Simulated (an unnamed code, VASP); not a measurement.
**HfS2: VASP beside the unnamed code**

Wanted: the spread between two codes on one cell, functional and k mesh.

Calculated with the unnamed code; plane waves, with VASP 6.6.1 beside it; G0W0 gap at PBE.

## Step 1: The structure

The structure is trigonal, space group P-3m1 (No. 164). Conventional cell: a = 3.565 Å, b = 3.565 Å, c = 5.932 Å, α = 90.00°, β = 90.00°, γ = 120.00°. Hf has 6 S at 2.50 Å nearest. Nearest to S lie 3 Hf at 2.50 Å. Farther neighbours and most contacts between anions are not listed.

## Step 2: VASP: G0W0 gap, PBE

Quasiparticle shifts depend on high empty states and on the cores, so they are the hardest test of two PAW sets.

Lines of VASP's logs that name or quote its potential files are left out.

File INCAR:

```
SYSTEM = HfS2
PREC = Accurate
ENCUT = 330
ISMEAR = 0
SIGMA = 0.01
LREAL = .FALSE.
GGA = PE
NBANDS = 296
LASPH = .TRUE.
ALGO = EVGW0
NELMGW = 1
ENCUTGW = 150
NOMEGA = 48
PRECFOCK = Fast
NBANDSGW = 24
LWAVE = .FALSE.
LCHARG = .FALSE.
```

File POSCAR:

```
HfS2
1.0
    3.5653644711      0.0000000000      0.0000000000
   -1.7826822356      3.0876962057      0.0000000000
    0.0000000000      0.0000000000      5.9319448761
Hf S
1 2
Direct
    0.0000000000      0.0000000000      0.0000000000
    0.3333333333      0.6666666667      0.2388795108
    0.6666666667      0.3333333333      0.7611204892
```

File KPOINTS:

```
Automatic mesh
0
Gamma
6 6 4
0 0 0
```

Potentials, in the order of the species: Hf_sv_GW and S_GW (PBE family, release 64).

Command:

```sh
$ mpirun -np 8 vasp_std
```

Numbers of over 12 decimals in the logs are rounded to 6 here.

The program printed:

```text
[banner, memory and clock lines left out]
running    8 mpi-ranks, on    1 nodes
 distrk:  each k-point on    8 cores,    1 groups
 distr:  one band on    1 cores,    8 groups

 POSCAR found type information on POSCAR HfS
 POSCAR found :  2 types and       3 ions
|                                                                             |
|           W    W    AA    RRRRR   N    N  II  N    N   GGGG   !!!           |
|           W    W   A  A   R    R  NN   N  II  NN   N  G    G  !!!           |
|           W    W  A    A  R    R  N N  N  II  N N  N  G       !!!           |
|           W WW W  AAAAAA  RRRRR   N  N N  II  N  N N  G  GGG   !            |
|           WW  WW  A    A  R   R   N   NN  II  N   NN  G    G                |
|           W    W  A    A  R    R  N    N  II  N    N   GGGG   !!!           |
|                                                                             |
|     For optimal performance we recommend to set                             |
|       NCORE = 2 up to number-of-cores-per-socket                            |
|     NCORE specifies how many cores store one orbital (NPAR=cpu/NCORE).      |
|     This setting can greatly improve the performance of VASP for DFT.       |
|     The default, NCORE=1 might be grossly inefficient on modern             |
|     multi-core architectures or massively parallel machines. Do your [...]  |
|     Unfortunately you need to use the default for GW and RPA                |
|     calculations (for HF NCORE is supported but not extensively tested      |
|     yet).                                                                   |
|                                                                             |

|                                                                             |
|           W    W    AA    RRRRR   N    N  II  N    N   GGGG   !!!           |
|           W    W   A  A   R    R  NN   N  II  NN   N  G    G  !!!           |
|           W    W  A    A  R    R  N N  N  II  N N  N  G       !!!           |
|           W WW W  AAAAAA  RRRRR   N  N N  II  N  N N  G  GGG   !            |
|           WW  WW  A    A  R   R   N   NN  II  N   NN  G    G                |
|           W    W  A    A  R    R  N    N  II  N    N   GGGG   !!!           |
|                                                                             |
|     The default for ENCUTGWSOFT is different in this version of VASP.       |
|     please manually set ENCUTGWSOFT =150 in the INCAR file.                 |
|                                                                             |

 LDA part: xc-table for (Slater+PW92), standard interpolation
 found WAVECAR, reading the header
 POSCAR, INCAR and KPOINTS ok, starting setup
 FFT: planning ... GRIDC
 FFT: planning ... GRID_SOFT
 FFT: planning ... GRID
 reading WAVECAR
 the WAVECAR file was read successfully
 initial charge from wavefunction

 The Fermi energy was updated, please check that it is located mid-gap
 values below the HOMO (VB) or above the LUMO (CB) will cause erroneous energies
 E-fermi :   5.3172

 calculate exact exchange contribution
 the WAVEDER file was read successfully
|                                                                             |
|           W    W    AA    RRRRR   N    N  II  N    N   GGGG   !!!           |
|           W    W   A  A   R    R  NN   N  II  NN   N  G    G  !!!           |
|           W    W  A    A  R    R  N N  N  II  N N  N  G       !!!           |
|           W WW W  AAAAAA  RRRRR   N  N N  II  N  N N  G  GGG   !            |
|           WW  WW  A    A  R   R   N   NN  II  N   NN  G    G                |
|           W    W  A    A  R    R  N    N  II  N    N   GGGG   !!!           |
|                                                                             |
|     Automatic setting of frequency mesh for GW failed. Frequency mesh       |
|     properly not suitable for determining QP energies. Consider             |
|     increasing number of kpoints.                                           |
|                                                                             |

energies w=
    0.000    0.000    0.928    0.000    1.852    0.000    2.769    0.000
    3.675    0.000    4.568    0.000    5.446    0.000    6.309    0.000
    7.155    0.000    7.985    0.000    8.801    0.000    9.603    0.000
   10.394    0.000   11.175    0.000   11.950    0.000   12.721    0.000
   13.491    0.000   14.263    0.000   15.041    0.000   15.828    0.000
   16.628    0.000   17.446    0.000   18.288    0.000   19.157    0.000
   20.062    0.000   21.008    0.000   22.004    0.000   23.060    0.000
   24.189    0.000   25.404    0.000   26.721    0.000   28.163    0.000
   29.754    0.000   31.529    0.000   33.531    0.000   35.813    0.000
   38.453    0.000   41.548    0.000   45.241    0.000   49.732    0.000
   55.322    0.000   62.478    0.000   71.965    0.000   85.133    0.000
  104.608    0.000  136.255    0.000  196.419    0.000  354.264    0.000
 responsefunction array rank=     288
 LDA part: xc-table for (Slater+PW92), standard interpolation

 allocating   6 responsefunctions rank=   288
 shmem allocating  48 responsefunctions rank=   288
 response function shared by NCSHMEM nodes    1
 Doing            6  frequencies on each core in blocks of           48
NQ=   1    0.0000    0.0000    0.0000,
|.........|.........|.........|.........|.........|.........|.........|.........
 performed       1322000 updates of chi_q(r,r)
 total number of BLAS operations        871.46 Gflops
NQ=   2    0.1667    0.0000    0.0000,
|.........|.........|.........|.........|.........|.........|.........|.........
 performed       3923000 updates of chi_q(r,r)
 total number of BLAS operations       2411.05 Gflops
NQ=   3    0.3333   -0.0000    0.0000,
|.........|.........|.........|.........|.........|.........|.........|.........
 performed       6524000 updates of chi_q(r,r)
 total number of BLAS operations       3883.46 Gflops
NQ=   4    0.5000    0.0000    0.0000,
|.........|.........|.........|.........|.........|.........|.........|.........
 performed       8372000 updates of chi_q(r,r)
 total number of BLAS operations       4898.40 Gflops
NQ=   5    0.1667    0.1667    0.0000,
|.........|.........|.........|.........|.........|.........|.........|.........
 performed      10973000 updates of chi_q(r,r)
 total number of BLAS operations       6472.14 Gflops
NQ=   6    0.3333    0.1667    0.0000,
|.........|.........|.........|.........|.........|.........|.........|.........
 performed      14000000 updates of chi_q(r,r)
 total number of BLAS operations       8264.00 Gflops
NQ=   7    0.3333    0.3333    0.0000,
|.........|.........|.........|.........|.........|.........|.........|.........
 performed      15606000 updates of chi_q(r,r)
 total number of BLAS operations       9201.00 Gflops
NQ=   8    0.0000    0.0000    0.2500,
|.........|.........|.........|.........|.........|.........|.........|.........
 performed      17212000 updates of chi_q(r,r)
 total number of BLAS operations      10223.15 Gflops
NQ=   9    0.1667    0.0000    0.2500,
|.........|.........|.........|.........|.........|.........|.........|.........
 performed      19813000 updates of chi_q(r,r)
 total number of BLAS operations      11796.88 Gflops
NQ=  10    0.0000    0.1667    0.2500,
|.........|.........|.........|.........|.........|.........|.........|.........
 performed      22385000 updates of chi_q(r,r)
 total number of BLAS operations      13353.43 Gflops
NQ=  11    0.3333   -0.0000    0.2500,
|.........|.........|.........|.........|.........|.........|.........|.........
 performed      24986000 updates of chi_q(r,r)
 total number of BLAS operations      14904.35 Gflops
NQ=  12    0.0000    0.3333    0.2500,
|.........|.........|.........|.........|.........|.........|.........|.........
 performed      27558000 updates of chi_q(r,r)
 total number of BLAS operations      16438.34 Gflops
NQ=  13    0.5000    0.0000    0.2500,
|.........|.........|.........|.........|.........|.........|.........|.........
 performed      30159000 updates of chi_q(r,r)
 total number of BLAS operations      17932.98 Gflops
NQ=  14    0.1667    0.1667    0.2500,
|.........|.........|.........|.........|.........|.........|.........|.........
 performed      33186000 updates of chi_q(r,r)
 total number of BLAS operations      19791.33 Gflops
NQ=  15    0.3333    0.1667    0.2500,
|.........|.........|.........|.........|.........|.........|.........|.........
 performed      36213000 updates of chi_q(r,r)
 total number of BLAS operations      21530.88 Gflops
NQ=  16   -0.1667    0.5000    0.2500,
|.........|.........|.........|.........|.........|.........|.........|.........
 performed      39240000 updates of chi_q(r,r)
 total number of BLAS operations      23270.43 Gflops
NQ=  17    0.3333    0.3333    0.2500,
|.........|.........|.........|.........|.........|.........|.........|.........
 performed      41017000 updates of chi_q(r,r)
 total number of BLAS operations      24330.03 Gflops
NQ=  18    0.0000    0.0000    0.5000,
|.........|.........|.........|.........|.........|.........|.........|.........
 performed      42339000 updates of chi_q(r,r)
 total number of BLAS operations      25207.57 Gflops
NQ=  19    0.1667    0.0000    0.5000,
|.........|.........|.........|.........|.........|.........|.........|.........
 performed      44940000 updates of chi_q(r,r)
 total number of BLAS operations      26792.77 Gflops
NQ=  20    0.3333   -0.0000    0.5000,
|.........|.........|.........|.........|.........|.........|.........|.........
 performed      47541000 updates of chi_q(r,r)
 total number of BLAS operations      28355.08 Gflops
NQ=  21    0.5000    0.0000    0.5000,
|.........|.........|.........|.........|.........|.........|.........|.........
 performed      49389000 updates of chi_q(r,r)
 total number of BLAS operations      29417.04 Gflops
NQ=  22    0.1667    0.1667    0.5000,
|.........|.........|.........|.........|.........|.........|.........|.........
 performed      51990000 updates of chi_q(r,r)
 total number of BLAS operations      31025.30 Gflops
NQ=  23    0.3333    0.1667    0.5000,
|.........|.........|.........|.........|.........|.........|.........|.........
 performed      55017000 updates of chi_q(r,r)
 total number of BLAS operations      32790.91 Gflops
NQ=  24    0.3333    0.3333    0.5000,
|.........|.........|.........|.........|.........|.........|.........|.........
 performed      56623000 updates of chi_q(r,r)
 total number of BLAS operations      33646.47 Gflops
 resolving degeneracies of screened two electron integrals

 calculate QP shifts <psi_nk| G(iteration)W_0 |psi_nk>: iteration 1
 entering main loop
```

Parts of OUTCAR (step 2):

```text
ion  position               nearest neighbor table
   1  0.000  0.000  0.000-   2 2.50   3 2.50   3 2.50   2 2.50   3 2.50   2 2.50
   2  0.333  0.667  0.239-   1 2.50   1 2.50   1 2.50
   3  0.667  0.333  0.761-   1 2.50   1 2.50   1 2.50

  LATTYP: Found a hexagonal cell.
 ALAT       =     3.5653644711
 C/A-ratio  =     1.6637695597

 Subroutine GETGRP returns: Found 12 space group operations
 (whereof 12 operations were pure point group operations)

The static configuration has the point symmetry D_3d.

 Found     24 irreducible k-points:

   k-points           NKPTS =     24   k-points in BZ     NKDIM =    144   number of bands    NBANDS=    296

   dimension x,y,z NGX =    24 NGY =   24 NGZ =   36
   dimension x,y,z NGXF=    48 NGYF=   48 NGZF=   72

   ENCUT  =  330.0 eV  24.25 Ry    4.92 a.u.   5.28  5.28  8.79*2*pi/ulx,y,z

   NELECT =      24.0000    total number of electrons

  energy-cutoff  :      330.00
  volume of cell :       65.30
      direct lattice vectors                 reciprocal lattice vectors
     3.565364471  0.000000000  0.000000000     0.280476234  0.161933029  0.000000000
    -1.782682236  3.087696206  0.000000000     0.000000000  0.323866059  0.000000000
     0.000000000  0.000000000  5.931944876     0.000000000  0.000000000  0.168578775

 k-points in reciprocal lattice and weights: Automatic mesh
   0.00000000  0.00000000  0.00000000       0.007
   0.16666667  0.00000000  0.00000000       0.042
   0.33333333 -0.00000000  0.00000000       0.042
   0.50000000  0.00000000  0.00000000       0.021
   0.16666667  0.16666667  0.00000000       0.042
   0.33333333  0.16666667  0.00000000       0.083
   0.33333333  0.33333333  0.00000000       0.014
   0.00000000  0.00000000  0.25000000       0.014
   0.16666667  0.00000000  0.25000000       0.042
[...]
0.33333333  0.16666667  0.50000000       0.083
   0.33333333  0.33333333  0.50000000       0.014

 E-fermi :   5.3172

 QP shifts <psi_nk| G(iteration)W_0 |psi_nk>: iteration 1
 for sc-GW calculations column KS-energies equals QP-energies in previous step
 and V_xc(KS)=  KS-energies - (<T + V_ion + V_H > + <T+V_H+V_ion>^1  + <V_x>^1)
 k-point   1 :       0.0000    0.0000    0.0000
  band No.  KS-energies  QP-energies   sigma(KS)   V_xc(KS)     V^pw_x(r,r')   Z            occupation Imag(sigma)
    ...
      9       1.8834       1.1193     -14.4631     -13.4481     -16.7437       0.7529       2.0000       0.4046
     10       4.7174       3.9799     -14.4253     -13.4552     -15.8456       0.7603       2.0000       0.2494
     11       4.7898       4.0772     -14.7405     -13.8090     -16.0462       0.7651       2.0000       0.2267
     12       4.7898       4.0772     -14.7405     -13.8090     -16.0462       0.7651       2.0000       0.2267
     13       6.8053       7.3908     -12.2831     -13.0364      -7.9385       0.7773       0.0000      -0.3149
     14       6.8053       7.3908     -12.2831     -13.0364      -7.9385       0.7773       0.0000      -0.3149
     15       7.4825       8.0161     -11.8190     -12.5103      -7.3090       0.7719       0.0000      -0.3626
     16      10.5112      11.2210     -12.8422     -13.7588      -8.4636       0.7743       0.0000      -0.3656
    ...

 k-point   2 :       0.1667    0.0000    0.0000
  band No.  KS-energies  QP-energies   sigma(KS)   V_xc(KS)     V^pw_x(r,r')   Z            occupation Imag(sigma)
    ...
      9       2.0545       1.2864     -14.5339     -13.5136     -16.7928       0.7528       2.0000       0.3942
     10       3.1198       2.3309     -13.9877     -12.9523     -15.6874       0.7619       2.0000       0.3078
     11       4.1248       3.4239     -14.3710     -13.4561     -15.7061       0.7661       2.0000       0.2424
     12       4.7298       4.0106     -14.4956     -13.5487     -15.9570       0.7595       2.0000       0.2505
     13       6.7039       7.2041     -12.0099     -12.6516      -7.8480       0.7795       0.0000      -0.3001
     14       7.6359       8.2159     -12.6073     -13.3568      -8.0923       0.7738       0.0000      -0.3580
     15       7.9591       8.5105     -12.0371     -12.7498      -7.4713       0.7737       0.0000      -0.3786
     16      10.0384      10.6323     -11.9154     -12.6709      -7.5746       0.7861       0.0000      -0.3353
    ...

 k-point   3 :       0.3333   -0.0000    0.0000
  band No.  KS-energies  QP-energies   sigma(KS)   V_xc(KS)     V^pw_x(r,r')   Z            occupation Imag(sigma)
    ...
      9       1.6035       0.6661     -13.5640     -12.3249     -16.1106       0.7565       2.0000       0.4703
     10       2.2360       1.4691     -14.5720     -13.5529     -16.8247       0.7526       2.0000       0.3879
     11       3.5718       2.7855     -14.3070     -13.2742     -16.0113       0.7613       2.0000       0.2858
     12       3.7501       2.9896     -13.9256     -12.9209     -15.6353       0.7570       2.0000       0.2988
     13       6.2262       6.6381     -11.8052     -12.3341      -7.9543       0.7789       0.0000      -0.2655
     14       8.5826       9.2637     -12.7785     -13.6649      -7.7254       0.7685       0.0000      -0.4375
     15       8.8562       9.4858     -12.4685     -13.2864      -7.4513       0.7699       0.0000      -0.4517
     16      11.0272      11.6529     -12.1975     -12.9943      -7.5534       0.7853       0.0000      -0.3976
    ...

 k-point   4 :       0.5000    0.0000    0.0000
  band No.  KS-energies  QP-energies   sigma(KS)   V_xc(KS)     V^pw_x(r,r')   Z            occupation Imag(sigma)
    ...
      9       2.1785       1.3974     -13.5356     -12.4995     -15.6736       0.7539       2.0000       0.4096
     10       2.1971       1.4312     -14.5108     -13.4918     -16.7844       0.7517       2.0000       0.3932
     11       2.8744       1.9891     -13.5849     -12.4111     -15.7355       0.7542       2.0000       0.3754
     12       3.5247       2.6979     -14.3660     -13.2775     -16.2138       0.7596       2.0000       0.2970
     13       6.0429       6.4259     -11.8125     -12.3037      -8.0979       0.7798       0.0000      -0.2507
     14       9.0647       9.8282     -13.1967     -14.1963      -7.8254       0.7638       0.0000      -0.4829
     15       9.1206       9.7550     -12.7482     -13.5742      -7.4886       0.7680       0.0000      -0.4631
     16      11.2770      11.7059     -10.8414     -11.3868      -5.9800       0.7864       0.0000      -0.4669
    ...

[... 4 further parts left out ...]
```

## A fault in the set-up: too few frequencies

One thing was left open. The log of VASP's run of step 2 says:

```text
 -----------------------------------------------------------------------------
|                                                                             |
|           W    W    AA    RRRRR   N    N  II  N    N   GGGG   !!!           |
|           W    W   A  A   R    R  NN   N  II  NN   N  G    G  !!!           |
|           W    W  A    A  R    R  N N  N  II  N N  N  G       !!!           |
|           W WW W  AAAAAA  RRRRR   N  N N  II  N  N N  G  GGG   !            |
|           WW  WW  A    A  R   R   N   NN  II  N   NN  G    G                |
|           W    W  A    A  R    R  N    N  II  N    N   GGGG   !!!           |
|                                                                             |
|     Automatic setting of frequency mesh for GW failed. Frequency mesh       |
|     properly not suitable for determining QP energies. Consider             |
|     increasing number of kpoints.                                           |
|                                                                             |
 -----------------------------------------------------------------------------
```

With NOMEGA = 48 and the range left to VASP, the grid reaches 354 eV, and near 10 eV its points lie 0.79 eV apart. Its first step, 0.93 eV, is too large beside a starting gap of 1.05 eV. The warning suggests more k points, but the grid itself can be refined on the same mesh. Unless CSHIFT is set, fewer frequencies also mean a wider broadening of the response, and a wide broadening shifts the quasiparticle levels.

The cure is more frequencies, with the end of the grid's dense part (OMEGAMAX) set by hand. CSHIFT is fixed as well, or the broadening would change with every grid. After a fresh ground state and empty bands, the GW step runs with these changes:

```diff
-NOMEGA = 48
+NOMEGA = 384
+KPAR = 2
+MAXMEM = 1400
+OMEGAMAX = 30
+CSHIFT = 0.2
```

MAXMEM only caps each rank's memory and KPAR shares the k points among the ranks. One finer run alone wouldn't show convergence, so it is part of a series:

| run | NOMEGA | OMEGAMAX (eV) | CSHIFT (eV) | spacing near 10 eV (eV) | grid warning | gap (eV) |
| --- | --- | --- | --- | --- | --- | --- |
| first run | 48 | default | default | 0.79 | yes | 2.170 |
| the same again | 48 | default | default | 0.79 | yes | 2.170 |
| test | 192 | 30 | 0.4 | 0.31 | no | 1.990 |
| test | 192 | 30 | 0.2 | 0.31 | no | 1.970 |
| rerun | 384 | 30 | 0.2 | 0.15 | no | 1.968 |

Doubling the grid from 192 to 384 points moves the gap by 2 meV, and the warning is gone. Halving the broadening from 0.4 to 0.2 eV moves it by 20 meV. So the frequency integration is now good to about 0.02 eV. The first run was on 8 MPI ranks of AMD EPYC 9R45 (Zen 5), shared host. The new runs used another build of VASP 6.6.1, on 16 MPI ranks of AMD EPYC (Zen 4) in a virtual machine, shared host.

The quasiparticle gap on this mesh is 1.97 eV, not 2.17 eV: the first grid put it 0.20 eV (10 %) too high. The smallest direct gap goes from 3.09 to 2.86 eV. Anything else that rests on VASP's first quasiparticle levels still carries the first grid's error. The reruns keep the bands, response cutoff and k mesh of the first, so they say nothing about convergence in those.

(Part 1 of 2 ends here.)

[Lines on the potential files, build, host, timing and source positions are cut from VASP's logs without a mark.]

[Logs are printed without paths, hosts, clocks, repeated set-up lines and the standing remarks that a program may print on its own settings, such as how far it seeks lower states.]

[Hosts, paths, dates, database ids (printed as entryN), source tags and the programs' standing remarks are cut or masked in the printed files.]
